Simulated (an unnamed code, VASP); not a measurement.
# CuCl (Nantokite): VASP beside the unnamed code, part 2 of 3

Aim: how closely do two programs agree when they are given the same cell, functional and k mesh? The cell is taken from a series of runs on this material, whose earlier steps may have relaxed, scaled, displaced or heated it; both programs get it as it stands.

VASP 6.6.1 and the unnamed code.

So far: Starting point; the unnamed code: zone-centre phonons, LDA, pair 1.

## 3. VASP: zone-centre phonons, LDA, pair 1

Level of this step: LDA, no spin polarisation; plane waves and PAW (Cu, Cl) (VASP).

The same cell, functional (in two slightly different forms) and mesh now go to VASP, with its own data sets.

Lines of VASP's logs that name or quote its potential files are left out.

File INCAR:

```
SYSTEM = CuCl
PREC = Accurate
ENCUT = 600
EDIFF = 1E-08
NELM = 120
ISMEAR = 0
SIGMA = 0.01
LREAL = .FALSE.
ALGO = Normal
GGA = CA
NBANDS = 15
LASPH = .TRUE.
LORBIT = 11
LWAVE = .FALSE.
LCHARG = .FALSE.
ISIF = 2
IBRION = 8
LEPSILON = .TRUE.
GGA_COMPAT = .FALSE.
EFERMI = MIDGAP
KPAR = 2
```

File POSCAR:

```
CuCl
1.0
    0.0000000000      2.6158548789      2.6158548789
    2.6158548789      0.0000000000      2.6158548789
    2.6158548789      2.6158548789      0.0000000000
Cu Cl
1 1
Direct
    0.0000000000      0.0000000000      0.0000000000
    0.2500000000      0.2500000000      0.2500000000
```

File KPOINTS:

```
Automatic mesh
0
Gamma
6 6 6
0 0 0
```

The projector-augmented-wave data sets are Cu and Cl (LDA family, release 64).

Started as:

```
$ mpirun -np 2 vasp_std
```

Numbers of over 12 decimals in the logs are rounded to 6 here.

The program printed:

```text
[banner, memory and clock lines left out]
running    2 mpi-ranks, on    1 nodes
 distrk:  each k-point on    1 cores,    2 groups
 distr:  one band on    1 cores,    1 groups

 POSCAR found type information on POSCAR CuCl
 POSCAR found :  2 types and       2 ions
 LDA part: xc-table for (Slater(with rela. corr.)+CA(PZ))
 , standard interpolation
 POSCAR, INCAR and KPOINTS ok, starting setup
 FFT: planning ... GRIDC
 FFT: planning ... GRID_SOFT
 FFT: planning ... GRID
 WAVECAR not read
 entering main loop
       N       E                     dE             d eps       ncg     rms          rms(c)
DAV:   1     0.125233321867E+03    0.12523E+03   -0.91335E+03   480   0.168E+03
DAV:   2     0.341685370685E+01   -0.12182E+03   -0.11260E+03   494   0.295E+02
DAV:   3    -0.775895828462E+01   -0.11176E+02   -0.10986E+02   627   0.948E+01
[... 8 lines left out ...]
DAV:  12    -0.780278330909E+01    0.29284E-05   -0.51394E-06   783   0.421E-02    0.811E-03
DAV:  13    -0.780278300093E+01    0.30816E-06   -0.14926E-06   741   0.289E-02    0.213E-03
DAV:  14    -0.780278299875E+01    0.21776E-08   -0.19923E-07   752   0.759E-03    0.284E-04
DAV:  15    -0.780278299995E+01   -0.11951E-08   -0.10685E-08   369   0.820E-04
   1 F= -.78027830E+01 E0= -.78027830E+01  d E =0.000000E+00
 Linear response reoptimize wavefunctions to high precision
DAV:   1    -0.780278299936E+01    0.58367E-09   -0.18005E-09   515   0.143E-03
DAV:   2    -0.780278299951E+01   -0.14825E-09   -0.67356E-10   345   0.213E-04
DAV:   3    -0.780278299949E+01    0.26375E-10   -0.63558E-11   366   0.121E-04
 Linear response G [H, r] |phi>, progress :
  Direction:   1
       N       E                     dE             d eps       ncg     rms
RMM:   1    -0.507641218483E+02   -0.50764E+02   -0.12703E+01   697   0.281E+02
RMM:   2    -0.543555505865E+02   -0.35914E+01   -0.11851E+01   788   0.540E+01
RMM:   3    -0.562384080083E+02   -0.18829E+01   -0.56595E+00   835   0.192E+01
[... 11 lines left out ...]
RMM:  15    -0.564120351341E+02   -0.61933E-07   -0.34643E-07   516   0.759E-04
RMM:  16    -0.564120351318E+02    0.23196E-08   -0.31975E-07   493   0.766E-04
RMM:  17    -0.564120351158E+02    0.15973E-07   -0.16085E-07   482   0.765E-04
 Linear response G [H, r] |phi>, progress :
  Direction:   2
       N       E                     dE             d eps       ncg     rms
RMM:   1    -0.494165685164E+02   -0.49417E+02   -0.13580E+01   700   0.282E+02
RMM:   2    -0.556219326415E+02   -0.62054E+01   -0.11602E+01   787   0.522E+01
RMM:   3    -0.573565155033E+02   -0.17346E+01   -0.51073E+00   839   0.183E+01
RMM:   4    -0.575074330093E+02   -0.15092E+00   -0.46904E-01   843   0.507E+00
RMM:   5    -0.575185670759E+02   -0.11134E-01   -0.38689E-02   857   0.154E+00
RMM:   6    -0.575197597687E+02   -0.11927E-02   -0.40730E-03   860   0.477E-01
RMM:   7    -0.575198700572E+02   -0.11029E-03   -0.16203E-04   871   0.153E-01
RMM:   8    -0.575199434516E+02   -0.73394E-04   -0.17531E-04   866   0.489E-02
RMM:   9    -0.575199317222E+02    0.11729E-04    0.41372E-05   889   0.131E-02
RMM:  10    -0.575199357944E+02   -0.40722E-05    0.58826E-06   884   0.468E-03
RMM:  11    -0.575199357910E+02    0.34080E-08    0.65365E-06   850   0.189E-03
RMM:  12    -0.575199362913E+02   -0.50033E-06    0.15979E-06   834   0.108E-03
RMM:  13    -0.575199362930E+02   -0.17209E-08    0.15884E-06   741   0.787E-04
[...]
N       E                     dE             d eps       ncg     rms          rms(c)
RMM:   1    -0.294293716960E+00   -0.29429E+00   -0.76327E-01   599   0.220E+01
RMM:   2    -0.698777385406E+00   -0.40448E+00    0.60968E-02   803   0.309E+00
RMM:   3    -0.719243667259E+00   -0.20466E-01   -0.20944E-03   820   0.126E+00
[...]
RMM:  13    -0.653099963092E+00   -0.48700E-07    0.27760E-07  2200   0.156E-04    0.528E-06
 change of polarisation eV/A/(eV/A) component  1 :     1.272     0.160     0.056
 dielectric tensor                  component  1 :     7.430     0.808     0.285
 Linear response to external field, progress :
  Direction:   2
       N       E                     dE             d eps       ncg     rms          rms(c)
RMM:   1    -0.274609709263E+00   -0.27461E+00   -0.82321E-01  1704   0.214E+01
RMM:   2    -0.645228716347E+00   -0.37062E+00    0.60624E-02  2339   0.297E+00    0.970E-01
RMM:   3    -0.642781129371E+00    0.24476E-02   -0.86930E-04  2217   0.144E+00    0.550E-01
RMM:   4    -0.649174075228E+00   -0.63929E-02   -0.15032E-02  2319   0.991E-01    0.139E-01
RMM:   5    -0.652033743967E+00   -0.28597E-02   -0.20671E-03  2362   0.336E-01    0.473E-02
RMM:   6    -0.652875717918E+00   -0.84197E-03   -0.24077E-04  2348   0.144E-01    0.159E-02
RMM:   7    -0.653017125603E+00   -0.14141E-03   -0.82958E-06  2509   0.492E-02    0.264E-03
RMM:   8    -0.653097860610E+00   -0.80735E-04   -0.54738E-06  2339   0.157E-02    0.174E-03
RMM:   9    -0.653115111552E+00   -0.17251E-04   -0.46074E-06  2442   0.619E-03    0.121E-03
RMM:  10    -0.653106592224E+00    0.85193E-05   -0.41966E-08  2491   0.294E-03    0.242E-04
RMM:  11    -0.653104849226E+00    0.17430E-05   -0.12704E-07  2506   0.919E-04    0.877E-05
RMM:  12    -0.653104370816E+00    0.47841E-06   -0.24974E-08  2420   0.318E-04    0.200E-05
RMM:  13    -0.653104563213E+00   -0.19240E-06   -0.75741E-08  2051   0.133E-04    0.804E-06
 change of polarisation eV/A/(eV/A) component  2 :     0.160     1.272     0.040
 dielectric tensor                  component  2 :     0.808     7.430     0.205
 Linear response to external field, progress :
  Direction:   3
       N       E                     dE             d eps       ncg     rms          rms(c)
RMM:   1    -0.279378909075E+00   -0.27938E+00   -0.87074E-01  1705   0.213E+01
RMM:   2    -0.647174351992E+00   -0.36780E+00    0.41885E-02  2343   0.296E+00    0.970E-01
RMM:   3    -0.642774938332E+00    0.43994E-02   -0.27568E-04  2220   0.144E+00    0.549E-01
RMM:   4    -0.649146607330E+00   -0.63717E-02   -0.14892E-02  2318   0.988E-01    0.139E-01
RMM:   5    -0.652071119235E+00   -0.29245E-02   -0.20798E-03  2359   0.335E-01    0.465E-02
RMM:   6    -0.652873516691E+00   -0.80240E-03   -0.22204E-04  2357   0.143E-01    0.160E-02
RMM:   7    -0.653014260045E+00   -0.14074E-03   -0.18287E-05  2499   0.494E-02    0.282E-03
RMM:   8    -0.653088460351E+00   -0.74200E-04   -0.54376E-06  2302   0.166E-02    0.162E-03
RMM:   9    -0.653111551838E+00   -0.23091E-04   -0.54684E-07  2465   0.671E-03    0.125E-03
RMM:  10    -0.653103060856E+00    0.84910E-05   -0.75450E-06  2471   0.311E-03    0.255E-04
RMM:  11    -0.653101362822E+00    0.16980E-05    0.13656E-06  2468   0.104E-03    0.826E-05
RMM:  12    -0.653100842623E+00    0.52020E-06    0.10169E-07  2425   0.367E-04    0.328E-05
RMM:  13    -0.653100974499E+00   -0.13188E-06    0.18534E-07  2159   0.145E-04    0.563E-06
 change of polarisation eV/A/(eV/A) component  3 :     0.124     0.093     1.272
 dielectric tensor                  component  3 :     0.625     0.468     7.430
 Linear response DOF=           2
 Linear response progress:
  Degree of freedom:   1/  2
       N       E                     dE             d eps       ncg     rms          rms(c)
RMM:   1    -0.246942799438E+00   -0.24694E+00   -0.17228E-01  1868   0.762E+00
RMM:   2    -0.246919667024E+00    0.23132E-04   -0.98432E-03  1994   0.126E+00    0.679E-02
RMM:   3    -0.247405100892E+00   -0.48543E-03   -0.16067E-03  2224   0.309E-01    0.442E-02
RMM:   4    -0.247678838118E+00   -0.27374E-03   -0.79032E-05  2348   0.730E-02    0.823E-03
RMM:   5    -0.247751738847E+00   -0.72901E-04   -0.76410E-06  2385   0.219E-02    0.197E-03
RMM:   6    -0.247748508709E+00    0.32301E-05   -0.93553E-07  2336   0.642E-03    0.632E-04
RMM:   7    -0.247749719799E+00   -0.12111E-05   -0.65062E-08  2411   0.212E-03    0.303E-04
RMM:   8    -0.247749431715E+00    0.28808E-06   -0.74936E-08  2292   0.785E-04    0.118E-04
RMM:   9    -0.247749144135E+00    0.28758E-06    0.24981E-08  2292   0.375E-04    0.171E-05
RMM:  10    -0.247749080368E+00    0.63767E-07   -0.15658E-08  2401   0.166E-04    0.870E-06
RMM:  11    -0.247749031444E+00    0.48924E-07   -0.20204E-10  2414   0.808E-05    0.266E-06
RMM:  12    -0.247749043345E+00   -0.11900E-07   -0.26609E-09  2468   0.610E-05    0.119E-06
RMM:  13    -0.247749038255E+00    0.50894E-08   -0.20681E-09  2379   0.523E-05    0.326E-07
 first order change of Fermi-energy  -0.24290E-02
 force on displaced ion       1 direction 1 :  -2.764   0.000   0.000
 Born effective charge ion    1 direction 1 :   1.201   0.000   0.000
 Linear response progress:
  Degree of freedom:   2/  2
       N       E                     dE             d eps       ncg     rms          rms(c)
RMM:   1    -0.182759015203E+00   -0.18276E+00    0.77904E-02  3280   0.390E+00
RMM:   2    -0.182647777917E+00    0.11124E-03   -0.12826E-02  2250   0.130E+00    0.108E-01
RMM:   3    -0.183379410648E+00   -0.73163E-03   -0.23636E-03  2401   0.397E-01    0.493E-02
RMM:   4    -0.183725211804E+00   -0.34580E-03   -0.16262E-04  2448   0.109E-01    0.166E-02
RMM:   5    -0.183883275706E+00   -0.15806E-03   -0.17720E-05  2453   0.354E-02    0.686E-03
RMM:   6    -0.183859983608E+00    0.23292E-04   -0.32082E-06  2453   0.108E-02    0.192E-03
RMM:   7    -0.183869068828E+00   -0.90852E-05   -0.25283E-07  2369   0.397E-03    0.752E-04
RMM:   8    -0.183872079494E+00   -0.30107E-05   -0.87908E-09  2354   0.152E-03    0.537E-04
RMM:   9    -0.183876994403E+00   -0.49149E-05   -0.10257E-07  2294   0.900E-04    0.122E-04
RMM:  10    -0.183876146356E+00    0.84805E-06   -0.55887E-09  2488   0.303E-04    0.410E-05
RMM:  11    -0.183875672623E+00    0.47373E-06    0.11002E-08  2517   0.114E-04    0.145E-05
RMM:  12    -0.183875596108E+00    0.76515E-07   -0.29783E-09  2620   0.487E-05    0.435E-06
RMM:  13    -0.183875559332E+00    0.36776E-07   -0.50763E-10  2538   0.301E-05    0.692E-07
RMM:  14    -0.183875558009E+00    0.13232E-08    0.13194E-10  2571   0.227E-05    0.603E-07
 first order change of Fermi-energy   0.26647E-02
 force on displaced ion       2 direction 1 :  -2.799   0.000   0.000
 Born effective charge ion    2 direction 1 :  -1.247   0.000   0.000
 Born effective charges drift removed
 Linear response finished
```

OUTCAR, selected parts (step 3):

```text
ion  position               nearest neighbor table
   1  0.000  0.000  0.000-   2 2.27   2 2.27   2 2.27   2 2.27
   2  0.250  0.250  0.250-   1 2.27   1 2.27   1 2.27   1 2.27

  LATTYP: Found a face centered cubic cell.
 ALAT       =     5.2317097578

 Subroutine GETGRP returns: Found 24 space group operations
 (whereof 24 operations were pure point group operations)

The static configuration has the point symmetry T_d .

 Found     16 irreducible k-points:

   k-points           NKPTS =     16   k-points in BZ     NKDIM =     16   number of bands    NBANDS=     15

   dimension x,y,z NGX =    30 NGY =   30 NGZ =   30
   dimension x,y,z NGXF=    60 NGYF=   60 NGZF=   60

   ENCUT  =  600.0 eV  44.10 Ry    6.64 a.u.   7.39  7.39  7.39*2*pi/ulx,y,z

   NELECT =      18.0000    total number of electrons

 k-points in reciprocal lattice and weights: Automatic mesh
   0.00000000  0.00000000  0.00000000       0.005
   0.16666667  0.00000000  0.00000000       0.037
   0.33333333  0.00000000  0.00000000       0.037
   0.50000000  0.00000000  0.00000000       0.019
   0.16666667  0.16666667  0.00000000       0.028
   0.33333333  0.16666667  0.00000000       0.111
   0.50000000  0.16666667  0.00000000       0.111
  -0.33333333  0.16666667  0.00000000       0.111
  -0.16666667  0.16666667  0.00000000       0.056
[...]
-0.33333333  0.33333333  0.16666667       0.111
  -0.33333333  0.50000000  0.16666667       0.056

 average (electrostatic) potential at core
       1 -66.3292       2 -96.4233

  Total       -0.1451968     -0.1451968     -0.1451968      0.0000000      0.0000000     -0.0000000
  in kB       -6.4982534     -6.4982534     -6.4982534      0.0000000      0.0000000     -0.0000000
  external PRESSURE =      -6.4982534 kB  Pullay stress =       0.0000000 kB

  energy-cutoff  :      600.00
  volume of cell :       35.80
      direct lattice vectors                 reciprocal lattice vectors
     0.000000000  2.615854879  2.615854879    -0.191142102  0.191142102  0.191142102
     2.615854879  0.000000000  2.615854879     0.191142102 -0.191142102  0.191142102
     2.615854879  2.615854879  0.000000000     0.191142102  0.191142102 -0.191142102

 POSITION                                       TOTAL-FORCE (eV/Angst)
 -----------------------------------------------------------------------------------
      0.00000      0.00000      0.00000         0.000000      0.000000      0.000000
      1.30793      1.30793      1.30793        -0.000000     -0.000000     -0.000000
 -----------------------------------------------------------------------------------
    total drift:                               -0.000000     -0.000000     -0.000000

 MACROSCOPIC STATIC DIELECTRIC TENSOR (including local field effects in DFT)
 ------------------------------------------------------
           7.430307    -0.000000     0.000000
          -0.000000     7.430307     0.000000
           0.000000    -0.000000     7.430307
 ------------------------------------------------------

 PIEZOELECTRIC TENSOR (including local field effects)  for field in x, y, z        (C/m^2)
          XX          YY          ZZ          XY          YZ          ZX
  --------------------------------------------------------------------------------
  x     0.00000    -0.00000     0.00000     0.00000    -0.41824    -0.00000
  y    -0.00000     0.00000     0.00000    -0.00000     0.00000    -0.41824
  z     0.00000    -0.00000     0.00000    -0.41824    -0.00000     0.00000

 BORN EFFECTIVE CHARGES (including local field effects) (in |e|, cummulative output)
 ---------------------------------------------------------------------------------
 ion    1
    1     1.22563     0.00000     0.00000
    2     0.00000     1.22563     0.00000
    3     0.00000     0.00000     1.22563
 ion    2
    1    -1.22563     0.00000     0.00000
    2     0.00000    -1.22563     0.00000
    3     0.00000     0.00000    -1.22563

 Eigenvectors and eigenvalues of the dynamical matrix
 ----------------------------------------------------

   1 f  =    5.470361 THz    34.371293 2PiTHz  182.471606 cm-1    22.623586 meV
             X         Y         Z           dx          dy          dz
      0.000000  0.000000  0.000000     0.000000    0.595980    0.000000
      1.307927  1.307927  1.307927     0.000000   -0.802999    0.000000

   2 f  =    5.470361 THz    34.371293 2PiTHz  182.471606 cm-1    22.623586 meV
             X         Y         Z           dx          dy          dz
      0.000000  0.000000  0.000000    -0.595980    0.000000    0.000000
      1.307927  1.307927  1.307927     0.802999    0.000000    0.000000

   3 f  =    5.470361 THz    34.371293 2PiTHz  182.471606 cm-1    22.623586 meV
             X         Y         Z           dx          dy          dz
      0.000000  0.000000  0.000000     0.000000    0.000000   -0.595980
      1.307927  1.307927  1.307927     0.000000    0.000000    0.802999

   4 f/i=    0.016686 THz     0.104844 2PiTHz    0.556599 cm-1     0.069009 meV
             X         Y         Z           dx          dy          dz
      0.000000  0.000000  0.000000     0.802999    0.000000    0.000000
      1.307927  1.307927  1.307927     0.595980    0.000000    0.000000

   5 f/i=    0.016686 THz     0.104844 2PiTHz    0.556599 cm-1     0.069009 meV
             X         Y         Z           dx          dy          dz
      0.000000  0.000000  0.000000     0.000000   -0.802999    0.000000
      1.307927  1.307927  1.307927     0.000000   -0.595980    0.000000

   6 f/i=    0.016686 THz     0.104844 2PiTHz    0.556599 cm-1     0.069009 meV
             X         Y         Z           dx          dy          dz
      0.000000  0.000000  0.000000     0.000000    0.000000    0.802999
      1.307927  1.307927  1.307927     0.000000    0.000000    0.595980

 MACROSCOPIC STATIC DIELECTRIC TENSOR IONIC CONTRIBUTION
 ------------------------------------------------------
           2.729920     0.000000     0.000000
           0.000000     2.729920    -0.000000
           0.000000     0.000000     2.729920
 ------------------------------------------------------

 ELASTIC MODULI CONTR FROM IONIC RELAXATION (kBar)
 Direction    XX          YY          ZZ          XY          YZ          ZX
 --------------------------------------------------------------------------------
 XX          -0.0000     -0.0000      0.0000      0.0000     -0.0000     -0.0000
 YY          -0.0000     -0.0000     -0.0000      0.0000      0.0000     -0.0000
 ZZ           0.0000     -0.0000     -0.0000     -0.0000      0.0000     -0.0000
 XY           0.0000      0.0000     -0.0000   -351.9051     -0.0000      0.0000
 YZ          -0.0000      0.0000      0.0000     -0.0000   -351.9051     -0.0000
 ZX          -0.0000     -0.0000     -0.0000     -0.0000     -0.0000   -351.9051
 --------------------------------------------------------------------------------

 PIEZOELECTRIC TENSOR IONIC CONTR  for field in x, y, z        (C/m^2)
          XX          YY          ZZ          XY          YZ          ZX
  --------------------------------------------------------------------------------
  x     0.00000    -0.00000    -0.00000     0.00000     0.92227     0.00000
  y     0.00000     0.00000     0.00000     0.00000     0.00000     0.92227
  z    -0.00000    -0.00000     0.00000     0.92227     0.00000    -0.00000
```

This run has no spin polarisation, so a moment on Cu, if there is one, isn't seen. The gap is read on the k-mesh alone, so it is an upper bound where the band edges lie off the mesh. With a direct gap this small, the dielectric response converges slowly with the mesh, so tensor and charges are uncertain; a mesh that holds the point of the least gap tends to give too large a tensor.

## 4. Side by side

Known differences besides the potentials themselves: the two LDA forms differ slightly; fixed occupations in the unnamed code, narrow Gaussian smearing in VASP; VASP's response is taken on the typed mesh, the unnamed code refines its own for the field response alone; the data sets hold 26 valence electrons in the unnamed code (on its PAW soft_1 files) and 18 in VASP; the cutoff is 260 eV in the unnamed code and 600 eV in VASP; VASP's log shows a relativistic correction to its local exchange, the unnamed code's none; the unnamed code's log warns that its cutoff lies below the recommended one. Total energies have different zeros and are not compared.

Compared:

```
                                     quantity  unnamed  VASP  difference
                                        ε∞ xx    5.56   7.43    -25.23 %
                                        ε∞ yy    5.56   7.43    -25.23 %
                                        ε∞ zz    5.56   7.43    -25.23 %
Born charge of Cu1 (mean of the diagonal) (e)    1.05   1.23       -0.18
Born charge of Cl2 (mean of the diagonal) (e)   -1.05  -1.23       +0.18
                   optical mode 1 to 3 (cm⁻¹)   178.8  182.5     -2.03 %
```

Modes are paired by rising frequency, not by their patterns, so a pair may set unlike modes beside each other; they are those without the splitting of longitudinal modes.

## Going back: too coarse a k mesh for the dielectric tensor

The dielectric tensor of VASP's phonon run in step 3 comes from a 6×6×6 mesh. It converges far more slowly with the k mesh than the energy does, because the transitions with the least energy weigh most and often lie in a small part of the zone. VASP doesn't warn of that, so only denser meshes can show it.

The rerun has a denser mesh (without the modes, to save time). Changes to INCAR:

```diff
-IBRION = 8
```

KPOINTS:

```
Automatic mesh
0
Gamma
24 24 24
0 0 0
```

VASP rounds the bands to 16 for these ranks. Before and after:

| run | k mesh | ε∞ xx | Born charge xx of the first Cu (e) | Born charge xx of the first Cl (e) |
| --- | --- | --- | --- | --- |
| first run | 6×6×6 | 7.430 | 1.226 | -1.226 |
| the same again | 6×6×6 | 7.430 | 1.226 | -1.226 |
| test | 9×9×9 | 5.911 | 1.066 | -1.066 |
| test | 12×12×12 | 5.613 | 1.041 | -1.041 |
| test | 18×18×18 | 5.511 | 1.034 | -1.034 |
| rerun | 24×24×24 | 5.501 | 1.033 | -1.033 |

The last two rows agree within 0.011 in ε∞ and 0.001 e, so these results are converged in this setting to about that. The first run was on 2 MPI ranks of Intel Xeon Platinum 8559C (Emerald Rapids), shared host. The new runs used another build of VASP 6.6.1, on 16 MPI ranks of AMD EPYC (Zen 3) in a virtual machine, shared host.

ε∞ xx goes from 7.430 to 5.501 (-26.0 %), the Born charge xx of the first Cu goes from 1.226 to 1.033 e (-15.7 %) and the Born charge xx of the first Cl goes from -1.226 to -1.033 e (-15.7 %). The new values replace the first ones. Whatever else rests on the first run is still printed as it gave it, and may be off too.

Beside the unnamed code, whose run is unchanged and keeps its own mesh (differences are the unnamed code less VASP):

| quantity | unnamed code | VASP, first | VASP, rerun | difference, first | difference, rerun |
| --- | --- | --- | --- | --- | --- |
| ε∞ xx | 5.556 | 7.430 | 5.501 | -1.874 | +0.055 |
| mean Born charge of the first Cu (e) | 1.048 | 1.226 | 1.033 | -0.178 | +0.015 |
| mean Born charge of the first Cl (e) | -1.048 | -1.226 | -1.033 | +0.178 | -0.015 |

The rerun lies closer to the unnamed code in every row.

[end of part 2 of 3]

[Lines on the potential files, build, host, timing and source positions are cut from VASP's logs without a mark.]

[Logs are printed without paths, hosts, clocks, repeated set-up lines and the standing remarks that a program may print on its own settings, such as how far it seeks lower states.]

[Hosts, paths, dates, database ids (printed as entryN), source tags and the programs' standing remarks are cut or masked in the printed files.]

[VASP runs that did not converge can be left out without a line of their own.]
